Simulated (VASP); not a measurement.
**GaN: G0W0 quasiparticle levels with PBE**

The system is GaN.

```
Ga N
1.0
     0.00000    2.10852    2.10852
     2.10852    0.00000    2.10852
     2.10852    2.10852    0.00000
Ga N
1 1
Direct
  0.50000 0.50000 0.50000
  0.00000 0.00000 0.00000
```

* Program: VASP 6.6.1
* Task: G0W0 quasiparticle levels
* Functional: PBE
* Potentials or basis: VASP PAW PBE potentials, release 64 (Ga_d_GW, N_GW)
* Cutoff: 500 eV
* k mesh: 4 × 4 × 4
* Occupations: gaussian, width 0.01 eV
* Spin: no spin polarisation
* Dipole correction: no
* GW scheme: G0W0
* GW iterations: 1
* Cutoff of the response function: 60
* Frequency points: 48
* Empty bands: 90
* Further INCAR settings: ALGO = EVGW0; EDIFF = 1e-08; NBANDS = 99

| Property | Result |
| --- | --- |
| Band gap on the k mesh, mean-field level | 0.72 eV, indirect (least direct gap 2.80 eV) |
| Quasiparticle gap | 1.53 eV |
| Least direct quasiparticle gap | 3.48 eV |

Mean-field levels at points of the mesh, in eV from the valence-band top:
```
           k point  band 6  band 7  band 8  band 9  band 10  band 11  band 12  band 13
(0.00, 0.00, 0.00)  -13.91   -0.34   -0.34   -0.34     2.46    14.75    14.75    14.75
(0.50, 0.00, 0.00)  -13.78   -8.19    0.00    0.00     4.84     9.22     9.22     9.66
(0.50, 0.50, 0.00)  -10.89   -7.05   -2.91   -2.91     0.72     7.91    12.17    14.72
```

It took 80 s on 1 thread of AMD EPYC 9R45 (Zen 5) (shared host), peak memory 0.16 GiB.

Caveat: the k points lie up to 0.65 Å⁻¹ apart; screening cutoff and mesh are small and nothing is extrapolated, so the quasiparticle values aren't converged. A k mesh can miss the band edges.

A second look at the settings:

The output of the VASP run above holds a warning:

```
Automatic setting of frequency mesh for GW failed. Frequency mesh
properly not suitable for determining QP energies. Consider
increasing number of kpoints.
```

The frequency grid, with NOMEGA = 48 and OMEGAMAX left to VASP, is too coarse for a Kohn–Sham gap of 0.72 eV. The warning speaks of k-points, but it appears when OMEGAMAX/NOMEGA is more than about half the Kohn–Sham gap, and a denser frequency grid ends it on the same k mesh.

The run was repeated with these lines in the INCAR, and nothing else changed:

```
NOMEGA = 96
OMEGAMAX = 30
```

The warning no longer appears. A third run, with NOMEGA = 192, tests whether that is enough.

|  | first run | second run | third run |
| --- | --- | --- | --- |
| quasiparticle gap (eV) | 1.53 | 1.54 | 1.52 |
| least direct quasiparticle gap (eV) | 3.48 | 3.46 | 3.45 |

Here the coarse grid did little harm: the three values of the gap lie within 0.02 eV, and those of the direct gap within 0.03 eV. That could only be known by checking. The k mesh, the bands and the response cutoff are unchanged, so this says nothing about their convergence.

All runs used VASP 6.6.1, the later ones in a build with local bug fixes that don't change this comparison. The second took 51 s on one core of an Intel Xeon Platinum 8375C, on a shared host.

Launch command:

```sh
cat potpaw_PBE.64/Ga_d_GW/POTCAR potpaw_PBE.64/N_GW/POTCAR > POTCAR
cp INCAR.step1 INCAR
mpirun -np 1 vasp_std > vasp.out
cp INCAR.step2 INCAR
mpirun -np 1 vasp_std > vasp.out
cp INCAR.step3 INCAR
mpirun -np 1 vasp_std > vasp.out
```
